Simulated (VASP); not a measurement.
# TiO2 (Rutile) with LDA: from relaxation to properties, part 7 of 7

Aim: relax TiO2 (Rutile) with LDA, compute its properties on that cell and hold them against experiment. The start is a cell from a database of measured crystal structures.

VASP 6.6.1, plane waves and PAW; the level of theory is named at each step.

So far, least gap on mesh and path (eV): step 5 (bands along the symmetry lines (LDA)) 1.81; step 10 (bands along the symmetry lines (HSE06)) 3.45.

## Step 11: Bands along the symmetry lines (TB-mBJ)

This step: TB-mBJ; plane waves and PAW (Ti_sv, O) (VASP 6.6.1).

Levels along the symmetry lines show where the bands peak and cross; KPOINTS_OPT computes them in the converged potential. TB-mBJ is a local potential fitted to gaps: it costs far less than a hybrid but gives no energy.

INCAR

```
SYSTEM = TiO2
PREC = Accurate
ENCUT = 520
EDIFF = 1E-06
NELM = 150
ISMEAR = 0
SIGMA = 0.05
LREAL = .FALSE.
ALGO = Normal
METAGGA = MBJ
LASPH = .TRUE.
NBANDS = 40
LORBIT = 11
LWAVE = .FALSE.
LCHARG = .FALSE.
KPAR = 4
```

POSCAR

```
TiO2
1.0
    4.5538770754      0.0000000000      0.0000000000
    0.0000000000      4.5538770754      0.0000000000
    0.0000000000      0.0000000000      2.9223175183
Ti O
2 4
Direct
    0.0000000000      0.0000000000      0.0000000000
    0.5000000000      0.5000000000      0.5000000000
    0.3038648979      0.3038648979      0.0000000000
    0.1961351021      0.8038648979      0.5000000000
    0.6961351021      0.6961351021      0.0000000000
    0.8038648979      0.1961351021      0.5000000000
```

KPOINTS

```
Automatic mesh
0
Gamma
5 5 8
0 0 0
```

KPOINTS_OPT

```
Line mode
16
Line-mode
Reciprocal
  0.00000000   0.00000000   0.00000000 GAMMA
  0.00000000   0.50000000   0.00000000 X

  0.00000000   0.50000000   0.00000000 X
  0.50000000   0.50000000   0.00000000 M

  0.50000000   0.50000000   0.00000000 M
  0.00000000   0.00000000   0.00000000 GAMMA

  0.00000000   0.00000000   0.00000000 GAMMA
  0.00000000   0.00000000   0.50000000 Z

  0.00000000   0.00000000   0.50000000 Z
  0.00000000   0.50000000   0.50000000 R

  0.00000000   0.50000000   0.50000000 R
  0.50000000   0.50000000   0.50000000 A

  0.50000000   0.50000000   0.50000000 A
  0.00000000   0.00000000   0.50000000 Z

  0.00000000   0.50000000   0.00000000 X
  0.00000000   0.50000000   0.50000000 R

  0.50000000   0.50000000   0.00000000 M
  0.50000000   0.50000000   0.50000000 A
```

PAW data sets: Ti_sv and O (LDA family, release 64).

Command:

```console
mpirun -np 4 vasp_std
```

Log:

```text
[banner, memory and clock lines left out]
running    4 mpi-ranks, on    1 nodes
 distrk:  each k-point on    1 cores,    4 groups
 distr:  one band on    1 cores,    1 groups

 POSCAR found type information on POSCAR TiO
 POSCAR found :  2 types and       6 ions
 [... a notice as in an earlier step ...]

 LDA part: xc-table for (None), standard interpolation
 POSCAR, INCAR and KPOINTS ok, starting setup
 FFT: planning ... GRIDC
 FFT: planning ... GRID_SOFT
 FFT: planning ... GRID
 WAVECAR not read
 entering main loop
       N       E                     dE             d eps       ncg     rms          rms(c)
DAV:   1     0.604817310144E+03    0.60482E+03   -0.22641E+04  2400   0.140E+03
DAV:   2    -0.968456372721E+01   -0.61450E+03   -0.56014E+03  2552   0.438E+02
DAV:   3    -0.872824353669E+02   -0.77598E+02   -0.76200E+02  3160   0.157E+02
DAV:   4    -0.919540298468E+02   -0.46716E+01   -0.46432E+01  3688   0.324E+01
DAV:   5    -0.920656673751E+02   -0.11164E+00   -0.11163E+00  2832   0.459E+00    0.347E+01
DAV:   6    -0.737516627049E+02    0.18314E+02   -0.82628E+01  3016   0.128E+02    0.224E+01
DAV:   7    -0.832240689840E+02   -0.94724E+01   -0.37481E+01  2808   0.803E+01    0.172E+01
DAV:   8    -0.695854696099E+02    0.13639E+02   -0.72599E+00  3320   0.403E+01    0.448E+00
DAV:   9    -0.714891799909E+02   -0.19037E+01   -0.25693E+00  2792   0.200E+01    0.867E+00
DAV:  10    -0.675039522741E+02    0.39852E+01   -0.20411E+00  3368   0.199E+01    0.180E+00
DAV:  11    -0.678577785500E+02   -0.35383E+00   -0.80944E-01  2792   0.978E+00    0.316E+00
DAV:  12    -0.676852992599E+02    0.17248E+00   -0.14658E-01  2632   0.425E+00    0.162E+00
DAV:  13    -0.680920222898E+02   -0.40672E+00   -0.57626E-02  3368   0.357E+00    0.336E+00
DAV:  14    -0.693498945648E+02   -0.12579E+01   -0.43673E-01  2944   0.698E+00    0.706E+00
DAV:  15    -0.691641206162E+02    0.18577E+00   -0.10303E-01  2960   0.238E+00    0.659E+00
DAV:  16    -0.704402797801E+02   -0.12762E+01   -0.21020E-01  3168   0.622E+00    0.993E+00
DAV:  17    -0.697820115417E+02    0.65827E+00   -0.84666E-02  3288   0.351E+00    0.821E+00
DAV:  18    -0.701699241378E+02   -0.38791E+00   -0.14507E-02  2664   0.131E+00    0.849E+00
DAV:  19    -0.692717949547E+02    0.89813E+00   -0.87078E-02  3064   0.378E+00    0.669E+00
DAV:  20    -0.684258816340E+02    0.84591E+00   -0.18637E-01  3224   0.419E+00    0.477E+00
DAV:  21    -0.675021005270E+02    0.92378E+00   -0.16309E-01  3576   0.406E+00    0.284E+00
DAV:  22    -0.668642017544E+02    0.63790E+00   -0.78127E-02  3136   0.229E+00    0.196E+00
DAV:  23    -0.665530264688E+02    0.31118E+00   -0.19186E-02  3568   0.116E+00    0.140E+00
DAV:  24    -0.662946691095E+02    0.25836E+00   -0.79854E-03  3176   0.772E-01    0.104E+00
DAV:  25    -0.659313449726E+02    0.36332E+00   -0.21756E-02  3280   0.160E+00    0.187E-01
DAV:  26    -0.657723463225E+02    0.15900E+00   -0.94028E-03  3056   0.648E-01    0.151E-01
DAV:  27    -0.657464421978E+02    0.25904E-01   -0.80988E-04  3008   0.190E-01    0.112E-01
DAV:  28    -0.657803802055E+02   -0.33938E-01   -0.41593E-04  3000   0.268E-01    0.235E-01
DAV:  29    -0.657536958596E+02    0.26684E-01   -0.19449E-04  3096   0.195E-01    0.140E-01
DAV:  30    -0.657566985828E+02   -0.30027E-02   -0.56630E-05  2672   0.944E-02    0.181E-01
[...]
DAV:  56    -0.656172343486E+02    0.10520E-03   -0.19160E-09  1248   0.532E-04    0.156E-04
DAV:  57    -0.656171784786E+02    0.55870E-04   -0.16290E-09  1248   0.305E-04    0.206E-04
DAV:  58    -0.656171291923E+02    0.49286E-04   -0.55722E-10  1248   0.234E-04    0.117E-04
DAV:  59    -0.656170838230E+02    0.45369E-04   -0.49557E-10  1224   0.142E-04    0.106E-04
DAV:  60    -0.656170491851E+02    0.34638E-04   -0.12412E-10  1224   0.915E-05    0.833E-05
DAV:  61    -0.656170136688E+02    0.35516E-04   -0.17188E-10  1224   0.110E-04    0.332E-05
DAV:  62    -0.656170042157E+02    0.94531E-05   -0.86619E-11  1224   0.750E-05    0.509E-05
DAV:  63    -0.656170026761E+02    0.15396E-05   -0.14563E-11  1224   0.510E-05    0.278E-05
DAV:  64    -0.656169948501E+02    0.78260E-05   -0.25228E-11  1224   0.318E-05    0.174E-05
DAV:  65    -0.656169912483E+02    0.36017E-05   -0.71757E-12  1224   0.168E-05    0.181E-05
DAV:  66    -0.656169893931E+02    0.18552E-05   -0.13504E-11  1208   0.115E-05    0.137E-05
DAV:  67    -0.656169893785E+02    0.14648E-07    0.36005E-13  1200   0.852E-06
   1 F= -.65616989E+02 E0= -.65616989E+02  d E =-.919396E-12
 Start KPOINTS_OPT (optional k-point list driver)
k-point batch [1-30\144]
       N       E                     dE             ncg
DAV:   1     0.317475796457E+04   -0.16262E+05     2400
DAV:   2    -0.146004544577E+05   -0.17775E+05     2592
DAV:   3    -0.167203246972E+05   -0.21199E+04     3224
DAV:   4    -0.168698000659E+05   -0.14948E+03     3608
DAV:   5    -0.168742945079E+05   -0.44944E+01     2720
DAV:   6    -0.168743987340E+05   -0.10423E+00     2976
DAV:   7    -0.168744023515E+05   -0.36175E-02     2808
DAV:   8    -0.168744024548E+05   -0.10333E-03     2696
DAV:   9    -0.168744024602E+05   -0.53417E-05     1760
DAV:  10    -0.168744024605E+05   -0.34456E-06     1736
[...]
k-point batch [121-144\144]
       N       E                     dE             ncg
DAV:   1     0.844273630156E+04   -0.38293E+05     1920
DAV:   2    -0.560097622577E+04   -0.14044E+05     2056
DAV:   3    -0.727132446613E+04   -0.16703E+04     2528
DAV:   4    -0.738371456766E+04   -0.11239E+03     2936
DAV:   5    -0.738754805344E+04   -0.38335E+01     2184
DAV:   6    -0.738760153659E+04   -0.53483E-01     2568
DAV:   7    -0.738760241296E+04   -0.87637E-03     2200
DAV:   8    -0.738760242573E+04   -0.12768E-04     2200
DAV:   9    -0.738760242601E+04   -0.28426E-06     1304
```

Wall time 71 s (4 MPI ranks of Intel Xeon 6975P-C (Granite Rapids), shared host); peak memory 1 GiB; 4.7 min of CPU time.

From OUTCAR (step 11):

```text
   NELECT =      48.0000    total number of electrons

 E-fermi :   6.1625

 k-point     1 :       0.0000    0.0000    0.0000
  band No.  band energies     occupation
    ...
     20       3.9248      2.00000
     21       5.0868      2.00000
     22       5.3833      2.00000
     23       5.3833      2.00000
     24       5.9454      2.00000
     25       8.7427      0.00000
     26       9.0706      0.00000
     27       9.3355      0.00000
     28       9.3355      0.00000
     29       9.3604      0.00000
    ...

  Total     -189.4398971   -189.4398971   -189.7968113      0.0000000      0.0000000      0.0000000
  in kB    -5008.3194641  -5008.3194641  -5017.7553883      0.0000000      0.0000000      0.0000000
  external PRESSURE =   -5011.4647721 kB  Pullay stress =       0.0000000 kB

 POSITION                                       TOTAL-FORCE (eV/Angst)
 -----------------------------------------------------------------------------------
      0.00000      0.00000      0.00000        -0.000000     -0.000000      0.000000
      2.27694      2.27694      1.46116        -0.000000     -0.000000      0.000000
      1.38376      1.38376      0.00000        -0.225472     -0.225472     -0.000000
      0.89318      3.66070      1.46116         0.225472     -0.225472      0.000000
      3.17011      3.17011      0.00000         0.225472      0.225472      0.000000
      3.66070      0.89318      1.46116        -0.225472      0.225472      0.000000
 -----------------------------------------------------------------------------------
    total drift:                                0.000000      0.000000      0.000000

  FREE ENERGIE OF THE ION-ELECTRON SYSTEM (eV)
  ---------------------------------------------------
  free  energy   TOTEN  =       -65.6169893785 eV

  energy  without entropy=      -65.6169893785  energy(sigma->0) =      -65.61698938

[... 9 parts as in an earlier step ...]

[... 8 further parts left out ...]
```

This functional is a potential without an energy, so its energies, forces and stress mean nothing and are not read.

This step gave:

```
electronic steps                  : 67
bands                             : 40
irreducible k points              : 30
Fermi energy                      : 6.162 eV
least gap on mesh and path        : 2.787 eV
least direct gap on mesh and path : 2.797 eV
conduction bottom at k            : 0.5, 0.5, 0
```

Electronic bands along the path, in eV, zero at the valence-band top; v1 is the highest filled band, c1 the lowest empty one:

```tsv
point	v4	v3	v2	v1	c1	c2	c3	c4
Γ	-0.86	-0.56	-0.56	0.00	2.80	3.13	3.39	3.39
0.53 of the way	-1.50	-1.19	-0.89	-0.26	3.12	3.56	3.65	3.71
X	-1.67	-1.67	-0.73	-0.73	3.52	3.52	3.93	3.93
0.53 of the way	-1.53	-1.53	-1.08	-1.08	3.15	3.15	3.63	3.63
M	-1.41	-1.41	-1.15	-1.15	2.79	2.79	3.41	3.41
0.47 of the way	-1.69	-1.27	-1.15	-0.48	2.84	3.40	3.56	3.93
Γ	-0.86	-0.56	-0.56	0.00	2.80	3.13	3.39	3.39
0.53 of the way	-1.71	-1.59	-1.59	-0.52	3.27	3.41	3.83	3.97
Z	-2.10	-2.10	-1.38	-1.38	3.88	3.88	4.17	4.17
0.53 of the way	-1.66	-1.66	-1.49	-1.49	3.35	3.35	4.18	4.18
R	-1.89	-1.89	-1.06	-1.06	2.96	2.96	4.19	4.19
0.53 of the way	-1.41	-1.41	-0.89	-0.89	3.23	3.23	4.22	4.22
A	-1.23	-1.23	-0.71	-0.71	3.58	3.58	4.12	4.12
0.53 of the way	-1.72	-1.55	-1.34	-1.21	3.14	3.74	4.10	4.17
Z	-2.10	-2.10	-1.38	-1.38	3.88	3.88	4.17	4.17
jump to X	-1.67	-1.67	-0.73	-0.73	3.52	3.52	3.93	3.93
0.47 of the way	-2.00	-2.00	-0.78	-0.78	3.55	3.55	4.12	4.12
R	-1.89	-1.89	-1.06	-1.06	2.96	2.96	4.19	4.19
jump to M	-1.41	-1.41	-1.15	-1.15	2.79	2.79	3.41	3.41
0.53 of the way	-1.60	-1.60	-1.30	-1.30	3.64	3.64	3.80	3.80
A	-1.23	-1.23	-0.71	-0.71	3.58	3.58	4.12	4.12
```

Of the projections kept (Ti, O), the largest for each band there; the rest of the weight can lie on other orbitals:

```tsv
point	v4	v3	v2	v1	c1	c2	c3	c4
Γ	O 0.96	O 0.99	O 0.99	O 0.97	Ti 1.00	Ti 0.93	Ti 1.00	Ti 1.00
X	O 0.87	O 0.87	O 0.97	O 0.97	Ti 0.90	Ti 0.90	Ti 0.94	Ti 0.94
M	O 0.93	O 0.93	O 0.94	O 0.94	Ti 0.98	Ti 0.98	Ti 1.00	Ti 1.00
Γ	O 0.96	O 0.99	O 0.99	O 0.97	Ti 1.00	Ti 0.93	Ti 1.00	Ti 1.00
Z	O 0.88	O 0.88	O 0.89	O 0.89	Ti 0.89	Ti 0.89	Ti 0.98	Ti 0.98
R	O 0.79	O 0.79	O 0.99	O 0.99	Ti 0.99	Ti 0.99	Ti 0.98	Ti 0.98
```

The gap moves by +0.97 eV against LDA.

## Step 12: Results

| Quantity | Value |
| --- | --- |
| relaxed volume | 10.10 Å³/atom |
| relaxed conventional cell a, b, c | 4.554, 4.554, 2.922 Å |
| space group after relaxing, within 0.02 Å | P4_2/mnm (No. 136) |
| band gap | 1.81 eV, direct |
| gap among the points of the DOS mesh alone, an upper bound | 1.81 eV |
| static dielectric constant from modes and Born charges, mean | 181 |
| electronic dielectric constant, mean | 8.01 |
| highest zone-centre mode | 817 cm⁻¹ |
| strongest peak of ε2, mean over directions | 3.77 eV |
| ε1 at zero frequency, no local fields, mean | 8.22 |
| band gap (HSE06) | 3.45 eV, direct |
| band gap (TB-mBJ) | 2.79 eV, indirect (least direct gap of that run 2.80 eV) |

What this shows: With LDA, TiO2 (Rutile) relaxes to 10.10 Å³/atom in space group P4_2/mnm (held by the symmetry of the run) and has a direct gap of 1.81 eV (3.45 eV with HSE06). Against the listed cell the volume lies -2.8 % (a -0.8 %, c -1.2 %). Zone-centre phonons (LDA): The infrared spectrum is led by the line at 149 cm⁻¹, followed by 144 and 490. Zone-centre phonons (LDA): The highest mode in this list at Γ, 816.9 cm⁻¹, is mostly motion of O (100 % of the kinetic energy). Bands along the symmetry lines (HSE06): The path shows a direct gap of 3.45 eV (valence top at Γ, conduction bottom at Γ). Bands along the symmetry lines (TB-mBJ): The path shows an indirect gap of 2.79 eV (valence top at Γ, conduction bottom at M). The least direct gap is 2.80 eV. The other levels ran on the cell relaxed with LDA, and without spin-orbit coupling unless named. The gaps belong to a cell whose volume lies -2.8 % from the listed one, and gaps move with volume, which bears on their distance from experiment. Semilocal functionals usually underestimate gaps. Modes at Γ alone can't show that the crystal is stable at other wave vectors, and the LO-TO splitting is not included. No search among competing phases was made, and a listed structure need not be the one stable at ambient conditions. All values are for a static lattice at zero temperature.

Comparison with the measured values:

| quantity | measured | LDA | HSE06 | TB-mBJ |
| --- | --- | --- | --- | --- |
| lattice constant a (Å) | 4.594 | 4.554 (-0.9 %) | - | - |
| lattice constant c (Å) | 2.959 | 2.922 (-1.2 %) | - | - |
| band gap (least gap) (eV) | 3.05 | 1.81 (-1.24 eV) | 3.45 (+0.40 eV) | 2.79 (-0.26 eV) |
| Raman mode, Eg (cm⁻¹) | 447 | 464 (+3.9 %) | - | - |
| Raman mode, A1g (cm⁻¹) | 608 | 612 (+0.7 %) | - | - |

Cost of the run behind each band gap, in core time: LDA 1.9 min, HSE06 46 min, TB-mBJ 4.7 min.

Measured values from arxiv:2005.06543 (2020), arxiv:2112.05953 (2021) and pmc:6079046 (2018).

How well it matches: The lattice constant a is off by -0.9 %: fair agreement. The lattice constant c is off by -1.2 %: fair agreement. For the band gap, of the levels listed nearest comes TB-mBJ (-0.26 eV, fair agreement) and farthest LDA (-1.24 eV, a clear miss). Zero-point and thermal motion shift the measured gap. The Raman mode is off by +3.9 %: fair agreement. The Raman mode is off by +0.7 %: good agreement. The grades are ours: good and fair within 0.7 and 1.5 % for the lattice constant a, 0.8 and 2 % for the lattice constant c and 3 and 7 % for the Raman mode. 1 further measured lines are left out: they lack a usable label, or no computed mode of their label or degeneracy could be paired (by label, or within 15 % without labels). For lattice constants and Raman mode the calculation has a static lattice, without zero-point motion or thermal expansion.

[Lines on the potential files, build, host, timing and source positions are cut from VASP's logs without a mark.]

[Logs are printed without paths, hosts, clocks, repeated set-up lines and the standing remarks that a program may print on its own settings, such as how far it seeks lower states.]

[Hosts, paths, dates, database ids (printed as entryN), source tags and the programs' standing remarks are cut or masked in the printed files.]

[A measured line is paired with the nearest computed mode of its activity, which favours agreement.]
